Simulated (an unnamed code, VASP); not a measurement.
# Ni (100) in two plane-wave programs, part 2 of 2

Wanted: the spread between two codes on one cell, functional and k mesh. The cell is taken from a series of runs on this material, whose earlier steps may have relaxed, scaled, displaced or heated it; both programs get it as it stands.

VASP 6.6.1 and the unnamed code.

So far: The structure; the unnamed code: single point, PBE.

### 3. VASP: single point, PBE

Level of this step: PBE, spin-polarised from a ferromagnetic start; plane waves and PAW (Ni) (VASP).

The same cell, functional, mesh and smearing now go to VASP, with its own data sets.

Lines of VASP's logs that name or quote its potential files are left out.

Contents of INCAR:

```
SYSTEM = Ni
PREC = Accurate
ENCUT = 520
EDIFF = 1E-06
NELM = 300
ISMEAR = -1
SIGMA = 0.1
LREAL = .FALSE.
ALGO = Normal
GGA = PE
NBANDS = 64
ISPIN = 2
MAGMOM = 0.77 0.69 0.68 0.66 0.67 0.66 0.67 0.69 0.76
LASPH = .TRUE.
LMAXMIX = 4
LORBIT = 11
LWAVE = .FALSE.
LCHARG = .FALSE.
ISIF = 2
LDIPOL = .TRUE.
IDIPOL = 3
DIPOL = 0.5 0.5 0.5
LVHAR = .TRUE.
GGA_COMPAT = .FALSE.
NELMDL = -8
KPAR = 2
AMIX = 0.1
BMIX = 1E-04
```

Contents of POSCAR:

```
Ni
1.0
    2.4890158698      0.0000000000      0.0000000000
    0.0000000000      2.4890158698      0.0000000000
    0.0000000000      0.0000000000     30.0800000000
Ni
9
Direct
    0.0000000000      0.0000000000      0.2659574468
    0.5000000000      0.5000000000      0.3244680851
    0.0000000000      0.0000000000      0.3829787234
    0.5000000000      0.5000000000      0.4414893617
    0.0000000000      0.0000000000      0.5000011052
    0.5000000000      0.5000000000      0.5584935275
    0.0000000000      0.0000000000      0.6170426098
    0.5000000000      0.5000000000      0.6760305984
    0.0000000000      0.0000000000      0.7323713691
```

Contents of KPOINTS:

```
Automatic mesh
0
Gamma
13 13 1
0 0 0
```

PAW data sets: Ni (PBE family, release 64).

On the command line:

```console
mpirun -np 2 vasp_std
```

Numbers of over 12 decimals in the logs are rounded to 6 here.

The log of the run:

```text
[banner, memory and clock lines left out]
running    2 mpi-ranks, on    1 nodes
 distrk:  each k-point on    1 cores,    2 groups
 distr:  one band on    1 cores,    1 groups

 POSCAR found type information on POSCAR Ni
 POSCAR found :  1 types and       9 ions
 LDA part: xc-table for (Slater+PW92), standard interpolation
 POSCAR, INCAR and KPOINTS ok, starting setup
 FFT: planning ... GRIDC
 FFT: planning ... GRID_SOFT
 FFT: planning ... GRID
 WAVECAR not read
 entering main loop
       N       E                     dE             d eps       ncg     rms          rms(c)
DAV:   1     0.701283674232E+03    0.70128E+03   -0.39983E+04  7184   0.173E+03
DAV:   2     0.121909476166E+02   -0.68909E+03   -0.65081E+03  7168   0.361E+02
DAV:   3    -0.548383054049E+02   -0.67029E+02   -0.60470E+02  7608   0.148E+02
DAV:   4    -0.565569573145E+02   -0.17187E+01   -0.17097E+01  7944   0.267E+01
DAV:   5    -0.565877757894E+02   -0.30818E-01   -0.30817E-01 10672   0.244E+00
DAV:   6    -0.565880741249E+02   -0.29834E-03   -0.29833E-03 10320   0.263E-01
DAV:   7    -0.565880823018E+02   -0.81769E-05   -0.81774E-05 10576   0.373E-02
DAV:   8    -0.565880824520E+02   -0.15022E-06   -0.15010E-06  6104   0.560E-03    0.288E+01
DAV:   9    -0.703223568648E+02   -0.13734E+02   -0.55003E+01 11536   0.108E+02    0.495E+01
DAV:  10    -0.662756654640E+02    0.40467E+01   -0.62678E+01 11984   0.953E+01    0.481E+01
[... 173 further cycles ...]
DAV: 184    -0.475992419210E+02    0.20368E-03   -0.90331E-04  8928   0.272E-01    0.310E-01
DAV: 185    -0.475990871229E+02    0.15480E-03   -0.39462E-04  7744   0.195E-01    0.318E-01
DAV: 186    -0.475990919932E+02   -0.48703E-05   -0.40616E-05  7864   0.427E-02    0.317E-01
DAV: 187    -0.475991364767E+02   -0.44484E-04   -0.20685E-04  8440   0.134E-01    0.375E-01
DAV: 188    -0.475989995830E+02    0.13689E-03   -0.10439E-03  7960   0.277E-01    0.305E-01
DAV: 189    -0.475985104064E+02    0.48918E-03   -0.37984E-03  7944   0.589E-01    0.423E-01
DAV: 190    -0.475985908525E+02   -0.80446E-04   -0.17848E-04  7872   0.108E-01    0.411E-01
DAV: 191    -0.475986378551E+02   -0.47003E-04   -0.51219E-05  7968   0.674E-02    0.402E-01
DAV: 192    -0.475986539874E+02   -0.16132E-04   -0.74009E-06  7736   0.176E-02    0.404E-01
DAV: 193    -0.475986542881E+02   -0.30074E-06   -0.34442E-07  4688   0.469E-03
   1 F= -.47598654E+02 E0= -.47282857E+02  d E =-.631594E+00  mag=     2.8117
```

Hardware: 2 MPI ranks of Intel Xeon Platinum 8259CL at 2.50GHz (Skylake/Cascade Lake), shared host.

OUTCAR, selected parts (step 3):

```text
ion  position               nearest neighbor table
   1  0.000  0.000  0.266-   2 2.49   2 2.49   2 2.49   2 2.49
   2  0.500  0.500  0.324-   1 2.49   3 2.49   1 2.49   3 2.49   1 2.49   3 2.49   1 2.49   3 2.49

  LATTYP: Found a simple tetragonal cell.
 ALAT       =     2.4890158698
 C/A-ratio  =    12.0850977147

 Subroutine GETGRP returns: Found  8 space group operations
 (whereof  8 operations were pure point group operations)

The static configuration has the point symmetry C_4v.

 Found     28 irreducible k-points:

   k-points           NKPTS =     28   k-points in BZ     NKDIM =     28   number of bands    NBANDS=     64

   dimension x,y,z NGX =    20 NGY =   20 NGZ =  224
   dimension x,y,z NGXF=    40 NGYF=   40 NGZF=  448

   ENCUT  =  520.0 eV  38.22 Ry    6.18 a.u.   4.63  4.63 55.93*2*pi/ulx,y,z

   NELECT =      90.0000    total number of electrons

 k-points in reciprocal lattice and weights: Automatic mesh
   0.00000000  0.00000000  0.00000000       0.006
   0.07692308  0.00000000  0.00000000       0.024
   0.15384615  0.00000000  0.00000000       0.024
   0.23076923  0.00000000  0.00000000       0.024
   0.30769231  0.00000000  0.00000000       0.024
   0.38461538  0.00000000  0.00000000       0.024
   0.46153846  0.00000000  0.00000000       0.024
   0.07692308  0.07692308  0.00000000       0.024
   0.15384615  0.07692308  0.00000000       0.047
[...]
0.46153846  0.38461538  0.00000000       0.047
   0.46153846  0.46153846  0.00000000       0.024

 dipolmoment           0.000000      0.000000     -0.001654 electrons x Angstroem

 average (electrostatic) potential at core
       1 -88.2990       2 -88.6052       3 -88.6476       4 -88.5646       5 -88.6714
       6 -88.7442       7 -88.7460       8 -88.7995       9 -88.4680

 E-fermi :   2.6145

 spin component 1
 k-point     1 :       0.0000    0.0000    0.0000
  band No.  band energies     occupation
    ...
     46       2.1780      0.98744
     47       2.2377      0.97742
     48       2.2377      0.97742
     49       2.3692      0.92080
     50       2.5792      0.58738
     51       2.7040      0.29001
     52       2.7040      0.29001
     53       3.0019      0.02034
     54       4.0463      0.00000
     55       4.7948      0.00000
    ...

 k-point     2 :       0.0769    0.0000    0.0000
  band No.  band energies     occupation
    ...
     47       2.2397      0.97697
     48       2.2572      0.97268
     49       2.3408      0.93917
     50       2.5674      0.61562
     51       2.6003      0.53547
     52       2.7122      0.27353
     53       3.4383      0.00026
     54       4.4476      0.00000
     55       5.2374      0.00000
     56       7.3678      0.00000
    ...

 k-point     3 :       0.1538    0.0000    0.0000
  band No.  band energies     occupation
    ...
     46       2.0849      0.99501
     47       2.2026      0.98399
     48       2.3113      0.95400
     49       2.3397      0.93981
     50       2.5650      0.62115
     51       2.7113      0.27532
     52       3.1464      0.00488
     53       4.1973      0.00000
     54       5.2848      0.00000
     55       6.2054      0.00000
    ...

 k-point     4 :       0.2308    0.0000    0.0000
  band No.  band energies     occupation
    ...
     45       2.0548      0.99630
     46       2.1350      0.99180
     47       2.1446      0.99098
     48       2.3062      0.95618
     49       2.5748      0.59805
     50       2.6794      0.34327
     51       2.7893      0.14828
     52       3.8187      0.00001
     53       5.0511      0.00000
     54       6.2802      0.00000
    ...

 k-point     5 :       0.3077    0.0000    0.0000
  band No.  band energies     occupation
    ...
     45       2.1141      0.99334
     46       2.1942      0.98527
     47       2.3002      0.95864
     48       2.4362      0.85608
     49       2.5729      0.60241
     50       2.6248      0.47432
     51       3.2658      0.00148
     52       4.4952      0.00000
     53       5.8696      0.00000
     54       7.1892      0.00000
    ...

 k-point     6 :       0.3846    0.0000    0.0000
  band No.  band energies     occupation
    ...
     45       2.2727      0.96827
     46       2.3754      0.91616
     47       2.5252      0.70941
     48       2.5473      0.66196
     49       2.5842      0.57527
     50       2.8107      0.12326
     51       3.6666      0.00003
     52       4.8499      0.00000
     53       5.7400      0.00000
     54       6.1347      0.00000
    ...

  Total       -2.2480395     -2.2480395     -1.0739858      0.0000000      0.0000000      0.0000000
  in kB      -19.3277527    -19.3277527     -9.2337043      0.0000000      0.0000000      0.0000000
  external PRESSURE =     -15.9630699 kB  Pullay stress =       0.0000000 kB

  energy-cutoff  :      520.00
  volume of cell :      186.35
      direct lattice vectors                 reciprocal lattice vectors
     2.489015870  0.000000000  0.000000000     0.401765217  0.000000000  0.000000000
     0.000000000  2.489015870  0.000000000     0.000000000  0.401765217  0.000000000
     0.000000000  0.000000000 30.080000000     0.000000000  0.000000000  0.033244681

 POSITION                                       TOTAL-FORCE (eV/Angst)
 -----------------------------------------------------------------------------------
      0.00000      0.00000      8.00000        -0.000000      0.000000      0.263729
      1.24451      1.24451      9.76000        -0.000000     -0.000000     -0.261692
      0.00000      0.00000     11.52000         0.000000     -0.000000     -0.006130
      1.24451      1.24451     13.28000         0.000000      0.000000     -0.036157
      0.00000      0.00000     15.04003         0.000000     -0.000000      0.045448
      1.24451      1.24451     16.79949        -0.000000     -0.000000     -0.012749
      0.00000      0.00000     18.56064        -0.000000     -0.000000      0.001099
      1.24451      1.24451     20.33500         0.000000     -0.000000     -0.015433
      0.00000      0.00000     22.02973        -0.000000     -0.000000      0.021885
 -----------------------------------------------------------------------------------
    total drift:                               -0.000000      0.000000     -0.052953

  FREE ENERGIE OF THE ION-ELECTRON SYSTEM (eV)
  ---------------------------------------------------
  free  energy   TOTEN  =       -47.5986542881 eV

  energy  without entropy=      -46.9670604148  energy(sigma->0) =      -47.28285735

 vacuum level on the upper side and lower side of the slab         7.494         7.541

 total charge
# of ion       s       p       d       tot
------------------------------------------
    1        0.466   0.332   8.347   9.145
    2        0.490   0.489   8.335   9.314
    3        0.495   0.493   8.313   9.301
    4        0.493   0.491   8.330   9.313
    5        0.496   0.494   8.312   9.302
    6        0.497   0.495   8.305   9.297
    7        0.495   0.493   8.306   9.294
    8        0.500   0.509   8.308   9.317
    9        0.479   0.352   8.317   9.148
--------------------------------------------------
tot          4.410   4.148  74.875  83.432

 magnetization (x)
# of ion       s       p       d       tot
------------------------------------------
    1        0.002   0.000   0.359   0.361
    2        0.001   0.002  -0.197  -0.195
    3        0.001   0.007  -0.453  -0.445
    4       -0.000   0.001  -0.050  -0.049
    5       -0.002  -0.011   0.544   0.531
    6       -0.005  -0.021   0.664   0.638
    7       -0.006  -0.024   0.677   0.647
    8       -0.007  -0.024   0.685   0.654
    9       -0.002  -0.017   0.755   0.735
--------------------------------------------------
tot         -0.019  -0.087   2.984   2.877

[... 6 further parts left out ...]
```

The magnetic state follows from one typed start and may not be the lowest.

### 4. Side by side

Known differences besides the potentials themselves: VASP starts from the moments at which the unnamed code ended; the data sets hold 162 valence electrons in the unnamed code (on its default PAW (the set named soft_2) files) and 90 in VASP; the cutoff is 420 eV in the unnamed code and 520 eV in VASP; site moments are counted in spheres of each program's own size. Total energies have different zeros and are not compared.

Both answers:

```tsv
quantity	unnamed code	VASP	difference
total moment (μB)	5.89	2.81	+3.08
moment on Ni9 (μB)	0.76	0.73	+0.03
moment on Ni8 (μB)	0.69	0.65	+0.03
moment on Ni7 (μB)	0.67	0.65	+0.03
moment on Ni6 (μB)	0.66	0.64	+0.02
moment on Ni5 (μB)	0.67	0.53	+0.13
moment on Ni3 (μB)	0.68	-0.45	+1.12
moment on Ni1 (μB)	0.77	0.36	+0.41
moment on Ni2 (μB)	0.69	-0.20	+0.88
work function, lower of the two faces (eV)	4.90	4.88	+0.02
work function, higher of the two faces (eV)	4.90	4.93	-0.03
```

Forces (eV/Å; atoms numbered as in POSCAR):

```tsv
atom	unnamed code x, y, z	VASP x, y, z
Ni1	0.000, 0.000, 0.318	0.000, 0.000, 0.264
Ni2	0.000, 0.000, -0.357	0.000, 0.000, -0.262
Ni3	0.000, 0.000, 0.025	0.000, 0.000, -0.006
Ni4	0.000, 0.000, 0.014	0.000, 0.000, -0.036
Ni5	0.000, 0.000, -0.002	0.000, 0.000, 0.045
Ni6	0.000, 0.000, 0.003	0.000, 0.000, -0.013
Ni7	0.000, 0.000, 0.001	0.000, 0.000, 0.001
Ni8	0.000, 0.000, -0.015	0.000, 0.000, -0.015
Ni9	0.000, 0.000, 0.013	0.000, 0.000, 0.022
```

The forces differ by 26 meV/Å r.m.s., which is 35.6 % of the r.m.s. force of 0.073 eV/Å (both taken over all components). VASP's last cycles still show a density residual of 4e-02, so its state may not be settled. Where the cell holds vacuum, a pressure given here is an average over it and none of the material. The two runs ended with unlike total or site moments, perhaps in different magnetic states; the other differences may follow from that, so they don't measure the programs' precision.

### 5. Results

```yaml
difference_in_total_moment_single_point_pbe: 3.1 μB
r_m_s_force_difference_single_point_pbe: 26 meV/Å
```

What this shows: The r.m.s. force difference is 26 meV/Å (single point, PBE), beyond the 12 meV/Å picked in this series as the mark of a large difference. The data sets hold unlike numbers of valence electrons (162 in the unnamed code and 90 in VASP), so part of the differences may come from the potentials. The runs of the single point, PBE pair ended with unlike moments, so it says little about numerical agreement. By the marks of this series, far apart in the single point, PBE pair: the r.m.s. force difference, 26 meV/Å. What causes the difference of the single point, PBE pair stays open here. VASP runs on this material, other cells and data sets included, that failed, at least at their first try: single point, PBE (not converged) and single point, PBE (timeout). How closely two codes agree says nothing of how well the functional describes the real material.

### Going back: the electronic cycle stopped too early

The electronic cycle of VASP's single point in step 3 ended like this:

```text
DAV: 191    -0.475986378551E+02   -0.47003E-04   -0.51219E-05  7968   0.674E-02    0.402E-01
DAV: 192    -0.475986539874E+02   -0.16132E-04   -0.74009E-06  7736   0.176E-02    0.404E-01
DAV: 193    -0.475986542881E+02   -0.30074E-06   -0.34442E-07  4688   0.469E-03
```

It met EDIFF = 1e-06 eV while the density's residual, rms(c) in the last column, was still 0.04. EDIFF only tests the change in energy from one step to the next, and that can pause while the density is still moving.

The rerun has a tighter EDIFF. Changes to INCAR:

```diff
-EDIFF = 1E-06
+EDIFF = 1E-09
-NELM = 300
+NELM = 500
-BMIX = 1E-04
+BMIX = 1
+AMIN = 0.01
+AMIX_MAG = 0.4
+BMIX_MAG = 1
```

Started by `mpirun -np 16 vasp_std`, it ends with:

```text
DAV:  70    -0.477724170863E+02   -0.24791E-07   -0.23028E-10  5000   0.725E-05    0.388E-05
DAV:  71    -0.477724170992E+02   -0.12895E-07   -0.16739E-10  4928   0.546E-05    0.207E-05
DAV:  72    -0.477724170999E+02   -0.72578E-09   -0.50329E-11  4896   0.319E-05
   1 F= -.47772417E+02 E0= -.47524034E+02  d E =-.496766E+00  mag=     5.8037
```

Before and after:

| run | EDIFF (eV) | last rms(c) | energy (eV) | moment of the cell (μB) | largest force (eV/Å) | work function, lower face (eV) |
| --- | --- | --- | --- | --- | --- | --- |
| first run | 1e-06 | 4.0e-02 | -47.2829 | 2.812 | 0.264 | 4.927 |
| the same again | 1e-06 | 4.2e-03 | -47.2796 | 0.621 | 0.292 | 4.948 |
| test | 1e-08 | 5.1e-06 | -47.5240 | 5.804 | 0.346 | 4.885 |
| rerun | 1e-09 | 2.1e-06 | -47.5240 | 5.804 | 0.346 | 4.884 |

The last two rows agree within 0.001 eV, 0.001 μB and 0.001 eV/Å, so these results are converged in this setting to about that. The first run was on 2 MPI ranks of Intel Xeon Platinum 8259CL at 2.50GHz (Skylake/Cascade Lake), shared host. The new runs used another build of VASP 6.6.1, on 16 MPI ranks of AMD EPYC (Zen 4) in a virtual machine, shared host.

The energy goes from -47.2829 to -47.5240 eV, the moment of the cell goes from 2.812 to 5.804 μB (+106.4 %) and the largest force goes from 0.264 to 0.346 eV/Å (+31.1 %). The first input, converged more tightly, ends 27 meV an atom lower than the first run, so that run had either stopped well short of this solution or held another electronic state. Single force components change by up to 0.084 eV/Å. The new values replace the first ones. Whatever else rests on the first run is still printed as it gave it, and may be off too.

Beside the unnamed code, whose run is unchanged (differences are the unnamed code less VASP):

| quantity | unnamed code | VASP, first | VASP, rerun | difference, first | difference, rerun |
| --- | --- | --- | --- | --- | --- |
| work function, upper face (eV) | 4.901 | 4.880 | 4.883 | +0.021 | +0.018 |
| work function, lower face (eV) | 4.898 | 4.927 | 4.884 | -0.029 | +0.013 |
| moment of the cell (μB) | 5.890 | 2.812 | 5.804 | +3.079 | +0.087 |

The rerun lies closer to the unnamed code in every row, so VASP's set-up was at least part of the first difference there. The r.m.s. difference from the unnamed code's forces goes from 26 to 3.1 meV/Å.

[Lines on the potential files, build, host, timing and source positions are cut from VASP's logs without a mark.]

[Logs are printed without paths, hosts, clocks, repeated set-up lines and the standing remarks that a program may print on its own settings, such as how far it seeks lower states.]

[Hosts, paths, dates, database ids (printed as entryN), source tags and the programs' standing remarks are cut or masked in the printed files.]

[VASP runs that did not converge can be left out without a line of their own.]
